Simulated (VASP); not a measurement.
# CsH: vacancies and antisites compared, part 9 of 11

Which native defect is cheapest in CsH, and how does that change with the growth condition? The start is a cell from a database of measured crystal structures.

VASP 6.6.1, plane waves and PAW; the level of theory is named at each step.

So far, formation energy of the neutral defect (eV): step 10 (this defect's formation energies, 53 atoms, defect vacancy …) 2.87; step 15 (Cs27H26, element H, defect H vacancy) 0.756.

The database entry behind the starting cell differs from later determinations by our own check (0.1 to 0.3 % short, probably kX units), so it need not match the best structure at ambient conditions.

## 16. The defect cell, 54 atoms, charge 0

This step: PBEsol; plane waves and PAW (Cs_sv, H) (VASP 6.6.1).

System of this step: Cs14H13. The cell holds 54 atoms: 28 Cs and 26 H. Its edges and angles: a = 13.214 Å, b = 13.214 Å, c = 13.214 Å, α = 60.0°, β = 60.0°, γ = 60.0°. It derives from CsH. Nearest the centre at fractional (0.167, 0.167, 0.167): Cs28 at 0.04 Å, Cs5 at 3.04 Å, Cs2 at 3.10 Å, Cs11 at 3.11 Å, Cs4 at 3.13 Å, Cs13 at 3.14 Å, Cs10 at 3.14 Å, H30 at 4.40 Å.

INCAR reads:

```
SYSTEM = Cs14H13
PREC = Normal
ENCUT = 300
EDIFF = 1E-05
NELM = 120
ISMEAR = 0
SIGMA = 0.05
LREAL = Auto
ALGO = Fast
GGA = PS
LORBIT = 11
LWAVE = True
LCHARG = .TRUE.
NCORE = 8
IBRION = 2
NSW = 50
ISIF = 2
EDIFFG = -0.03
POTIM = 0.4
MAXMIX = 40
ISYM = 0
```

POSCAR reads:

```
Cs14H13
1.0
    0.0000000000      9.3435287496      9.3435287496
    9.3435287496      0.0000000000      9.3435287496
    9.3435287496      9.3435287496      0.0000000000
Cs H
28 26
Direct
    0.0000000000      0.0000000000      0.0000000000
    0.9995521400      0.0016088600      0.3320612800
    0.0000000000      0.0000000000      0.6666666700
    0.0010972400      0.3323687800      0.9969015600
    0.0013811600      0.3279518300      0.3312496800
    0.0000000000      0.3333333300      0.6666666700
    0.0000000000      0.6666666700      0.0000000000
    0.0000000000      0.6666666700      0.3333333300
    0.0000000000      0.6666666700      0.6666666700
    0.3344317300      0.9996086000      0.9974319500
    0.3343627400      0.9984593600      0.3316323100
    0.3333333300      0.0000000000      0.6666666700
    0.3354334900      0.3337503500      0.9974836800
    0.3333333300      0.3333333300      0.3333333300
    0.3333333300      0.3333333300      0.6666666700
    0.3333333300      0.6666666700      0.0000000000
    0.3333333300      0.6666666700      0.3333333300
    0.3333333300      0.6666666700      0.6666666700
    0.6666666700      0.0000000000      0.0000000000
    0.6666666700      0.0000000000      0.3333333300
    0.6666666700      0.0000000000      0.6666666700
    0.6666666700      0.3333333300      0.0000000000
    0.6666666700      0.3333333300      0.3333333300
    0.6666666700      0.3333333300      0.6666666700
    0.6666666700      0.6666666700      0.0000000000
    0.6666666700      0.6666666700      0.3333333300
    0.6666666700      0.6666666700      0.6666666700
    0.1653253400      0.1645045700      0.1667957200
    0.1666666700      0.1666666700      0.5000000000
    0.1666666700      0.1666666700      0.8333333300
    0.1666666700      0.5000000000      0.1666666700
    0.1666666700      0.5000000000      0.5000000000
    0.1666666700      0.5000000000      0.8333333300
    0.1666666700      0.8333333300      0.1666666700
    0.1666666700      0.8333333300      0.5000000000
    0.1666666700      0.8333333300      0.8333333300
    0.5000000000      0.1666666700      0.1666666700
    0.5000000000      0.1666666700      0.5000000000
    0.5000000000      0.1666666700      0.8333333300
    0.5000000000      0.5000000000      0.1666666700
    0.5000000000      0.5000000000      0.5000000000
    0.5000000000      0.5000000000      0.8333333300
    0.5000000000      0.8333333300      0.1666666700
    0.5000000000      0.8333333300      0.5000000000
    0.5000000000      0.8333333300      0.8333333300
    0.8333333300      0.1666666700      0.1666666700
    0.8333333300      0.1666666700      0.5000000000
    0.8333333300      0.1666666700      0.8333333300
    0.8333333300      0.5000000000      0.1666666700
    0.8333333300      0.5000000000      0.5000000000
    0.8333333300      0.5000000000      0.8333333300
    0.8333333300      0.8333333300      0.1666666700
    0.8333333300      0.8333333300      0.5000000000
    0.8333333300      0.8333333300      0.8333333300
```

KPOINTS reads:

```
Automatic mesh
0
Gamma
1 1 1
0 0 0
```

The projector-augmented-wave data sets are Cs_sv and H (PBE family, release 64).

Launch:

```bash
> mpirun -np 8 vasp_gam
```

Output:

```text
[... set-up lines as in an earlier step ...]
 entering main loop
       N       E                     dE             d eps       ncg     rms          rms(c)
DAV:   1     0.234635509129E+04    0.23464E+04   -0.91370E+04   342   0.945E+02
DAV:   2     0.192983988457E+03   -0.21534E+04   -0.21009E+04   484   0.224E+02
DAV:   3    -0.126362930169E+03   -0.31935E+03   -0.31842E+03   372   0.953E+01
DAV:   4    -0.135144014248E+03   -0.87811E+01   -0.87454E+01   380   0.192E+01
[...]
RMM:  15    -0.116526931179E+03    0.16890E-04   -0.17193E-04   272   0.176E-02    0.214E-02
RMM:  16    -0.116526922418E+03    0.87612E-05   -0.16628E-04   283   0.129E-02    0.365E-03
RMM:  17    -0.116526923843E+03   -0.14254E-05   -0.10484E-05   202   0.541E-03
   1 F= -.11652692E+03 E0= -.11648852E+03  d E =-.116527E+03
[... from here on, the cycles between the ionic steps are left out ...]
   2 F= -.11715423E+03 E0= -.11711587E+03  d E =-.627310E+00
   3 F= -.11819694E+03 E0= -.11815868E+03  d E =-.167002E+01
   5 F= -.11836555E+03 E0= -.11832725E+03  d E =-.183862E+01
   7 F= -.11849492E+03 E0= -.11845709E+03  d E =-.129374E+00
   9 F= -.11852574E+03 E0= -.11848814E+03  d E =-.300003E-01
  11 F= -.11855321E+03 E0= -.11851629E+03  d E =-.574619E-01
  13 F= -.11857508E+03 E0= -.11854150E+03  d E =-.218713E-01
  15 F= -.11858438E+03 E0= -.11855456E+03  d E =-.915798E-02
  17 F= -.11859201E+03 E0= -.11856693E+03  d E =-.552805E-02
  19 F= -.11859368E+03 E0= -.11857056E+03  d E =-.719300E-02
  21 F= -.11862014E+03 E0= -.11861356E+03  d E =-.264640E-01
  23 F= -.11861996E+03 E0= -.11861926E+03  d E =0.184479E-03
  25 F= -.11863047E+03 E0= -.11863000E+03  d E =-.105153E-01
  26 F= -.11863099E+03 E0= -.11863054E+03  d E =-.110326E-01
  27 F= -.11863512E+03 E0= -.11863454E+03  d E =-.413108E-02
 trial-energy change:   -0.004131  1 .order   -0.003945   -0.005538   -0.002353
 step:  11.1470(harm= 13.0416)  dis= 0.01788  next Energy=  -118.635716 (dE=-0.472E-02)
 reached required accuracy - stopping structural energy minimisation
 writing wavefunctions
```

The job ended after 77 s (8 MPI ranks of AMD EPYC 9R45, shared host; peak memory 1.2 GiB; 10 min of CPU time).

OUTCAR, selected parts (step 16):

```text
  Total       -1.3511086     -1.6374993     -1.3664051      0.1443020     -0.0143425     -1.5988143
  in kB       -1.3268997     -1.6081588     -1.3419221      0.1417164     -0.0140855     -1.5701669
  external PRESSURE =      -1.4256602 kB  Pullay stress =       0.0000000 kB

 POSITION                                       TOTAL-FORCE (eV/Angst)
 -----------------------------------------------------------------------------------
      9.35697     18.68243      9.35688         0.005374      0.010693      0.007271
     12.70129     12.46407     18.21602         0.002396     -0.006593     -0.005224
     15.52211      6.22597      9.38695         0.012701     -0.005334     -0.009978
     12.43295     18.24665     12.45825         0.002204     -0.008262     -0.005740
      6.69834     12.46868     12.22120         0.005206      0.004983      0.000964
      9.35364      6.23555      3.13311        -0.004374     -0.000801      0.002642
      6.20047      0.00936      6.20230         0.000065     -0.000133     -0.001272
      9.34470     12.45315     15.57530        -0.006873      0.000280      0.005065
     12.42118      6.23949      6.21028         0.003704      0.003247      0.007086
     18.19779     12.44623     12.70071         0.002529     -0.005583      0.000842
     12.46394      6.67386     12.45674         0.003855      0.003781      0.000366
     15.55740      9.32850     12.43283         0.001099      0.002704     -0.004383
     12.22228     12.44998      6.71123         0.001029      0.006383     -0.000414
      6.20881      6.23341      6.21518        -0.004586     -0.009517     -0.010163
[...]
-----------------------------------------------------------------------------------
    total drift:                                0.014111     -0.002069      0.023110

  FREE ENERGIE OF THE ION-ELECTRON SYSTEM (eV)
  ---------------------------------------------------
  free  energy   TOTEN  =      -118.6351225945 eV

  energy  without entropy=     -118.6339637102  energy(sigma->0) =     -118.63454315

[... 2 parts as in an earlier step ...]

[... 2 further parts left out ...]
[key lines of the parts left out:]
E-fermi :   2.6508
```

The run ended after 27 ionic steps, 2.108 eV below its first step, once the forces on the free atoms met EDIFFG = -0.03.

The 6 first neighbours (Cs) lie 3.11 Å from the site in the perfect crystal and 3.59 Å on average from the atom on it after the relaxation (+15.1 %).

## 17. Partial density of one level, 54 atoms, charge 0

INCAR reads:

```
SYSTEM = Cs14H13
PREC = Normal
ENCUT = 300
EDIFF = 1E-05
NELM = 120
ISMEAR = 0
SIGMA = 0.05
LREAL = Auto
ALGO = Fast
GGA = PS
LWAVE = .FALSE.
LCHARG = .FALSE.
ISYM = 0
ISTART = 1
LPARD = .TRUE.
IBAND = 139
KPUSE = 1
LSEPB = .FALSE.
LSEPK = .FALSE.
NBANDS = 167
```

POSCAR reads:

```
Cs14H13
1.0
    0.0000000000      9.3435287496      9.3435287496
    9.3435287496      0.0000000000      9.3435287496
    9.3435287496      9.3435287496      0.0000000000
Cs H
28 26
Direct
    0.9997478112      0.0016814995      0.9997566081
    0.9620988293      0.9874875091      0.3718802916
    0.0048599059      0.9997874740      0.6614807833
    0.9777867887      0.3555692452      0.9750786348
    0.9627810154      0.3452041502      0.3716917648
    0.0008040811      0.3345204046      0.6665615673
    0.0005988760      0.6632084768      0.0004028161
    0.9998225615      0.6671381149      0.3329877296
    0.0015304809      0.6631308635      0.6662573667
    0.3718694953      0.9874360690      0.9601998364
    0.3567527893      0.9764418396      0.3575229909
    0.3319908317      0.9986448425      0.6664010248
    0.3713227194      0.3469530819      0.9611477787
    0.3339092885      0.3312763722      0.3332271641
    0.3286884801      0.3325705662      0.6717387685
    0.3335804636      0.6666622499      0.9998518365
    0.3328187184      0.6701245165      0.3324534688
    0.3318849289      0.6694840270      0.6667519736
    0.6618914541      0.9999910491      0.0045125533
    0.6670785249      0.9982757719      0.3317072486
    0.6667959201      0.9968030184      0.6663389287
    0.6665499658      0.3347448935      0.0007782820
    0.6710280488      0.3328087492      0.3288077915
    0.6664580212      0.3372806898      0.6663197134
    0.6664293062      0.6629797927      0.0014628099
    0.6675237147      0.6693043440      0.3316271427
    0.6670291836      0.6668395613      0.6660652919
    0.1676445997      0.1657694303      0.1659232854
    0.1655905146      0.1682250127      0.4880802617
    0.1682177830      0.1641145647      0.8450689280
    0.1670128497      0.4778666350      0.1667254928
    0.1670252435      0.5024782011      0.4940564303
    0.1683218563      0.4851668129      0.8479678033
    0.1665693692      0.8567229405      0.1658012357
    0.1654387803      0.8472955373      0.4852524742
    0.1664670704      0.8302009804      0.8388203812
    0.4851026684      0.1686144254      0.1647588678
    0.5014750493      0.1615604100      0.5005239076
    0.5082830797      0.1667385566      0.8251996801
    0.4948355646      0.5022351011      0.1670444504
    0.5012404335      0.5033039944      0.4998199618
    0.5044548090      0.5097267638      0.8282829644
    0.4830465444      0.8501707014      0.1644695339
    0.5071242592      0.8255853687      0.5064949107
    0.5050210762      0.8235546126      0.8286013933
    0.8471397809      0.1645607909      0.1681755475
    0.8246475945      0.1670638535      0.5082686616
    0.8317212606      0.1708066316      0.8325942074
    0.8497156450      0.4830189519      0.1685082983
    0.8288512667      0.5096766490      0.5038580831
    0.8264507182      0.5065894661      0.8268813771
    0.8386460778      0.8306991625      0.1654823683
    0.8293436148      0.8238420501      0.5041906955
    0.8318974658      0.8296489127      0.8330261519
```

KPOINTS is that of step 16.

The WAVECAR or CHGCAR of an earlier step is read.

Launch:

```bash
> mpirun -np 8 vasp_gam
```

Output:

```text
[banner, memory and clock lines left out]
[...]
|                                                                             |
|           W    W    AA    RRRRR   N    N  II  N    N   GGGG   !!!           |
|           W    W   A  A   R    R  NN   N  II  NN   N  G    G  !!!           |
|           W    W  A    A  R    R  N N  N  II  N N  N  G       !!!           |
|           W WW W  AAAAAA  RRRRR   N  N N  II  N  N N  G  GGG   !            |
|           WW  WW  A    A  R   R   N   NN  II  N   NN  G    G                |
|           W    W  A    A  R    R  N    N  II  N    N   GGGG   !!!           |
|                                                                             |
|     For optimal performance we recommend to set                             |
|       NCORE = 2 up to number-of-cores-per-socket                            |
|     NCORE specifies how many cores store one orbital (NPAR=cpu/NCORE).      |
|     This setting can greatly improve the performance of VASP for DFT.       |
|     The default, NCORE=1 might be grossly inefficient on modern             |
[...]
|           W    W  A    A  R    R  N    N  II  N    N   GGGG   !!!           |
|                                                                             |
|     The number of bands has been changed from the values supplied in [...]  |
|     The orbitals not found in the WAVECAR file will be initialized with     |
|     random numbers, which is usually adequate. For correlated               |
|     calculations, however, you should redo the groundstate calculation.     |
|     I found NBANDS = 167. Now, NBANDS = 168.                                |
|                                                                             |

 found WAVECAR, reading the header
  number of bands has changed, file:   167 present:   168
  trying to continue reading WAVECAR, but it might fail
 POSCAR, INCAR and KPOINTS ok, starting setup
[...]
reading WAVECAR
 random initialization beyond band          167
 the WAVECAR file was read successfully
Calculating partial charge density.
NBMOD not found, set to   1
Use   1 KPOINTS:           1

NBMOD is set to   1
Selected bands:   139
Selected all k-points to calculate charge density.
k-point no.    1; bands inside the range    1
 139
Finished calculating partial charge density.
VASP will stop now.

[... 3 parts as in an earlier step ...]
```

Run time: 2.8 s. Hardware: 8 MPI ranks.

From OUTCAR (step 17):

```text
[... 2 parts as in an earlier step ...]
```

[end of part 9 of 11]

[Lines on the potential files, build, host, timing and source positions are cut from VASP's logs without a mark.]

[Logs are printed without paths, hosts, clocks, repeated set-up lines and the standing remarks that a program may print on its own settings, such as how far it seeks lower states.]

[Hosts, paths, dates, database ids (printed as entryN), source tags and the programs' standing remarks are cut or masked in the printed files.]

[In band tables of VASP the shares of atoms and orbitals are scaled to a sum of 1 inside the atoms' spheres.]

[Runs that stopped without an error message from VASP are left out.]
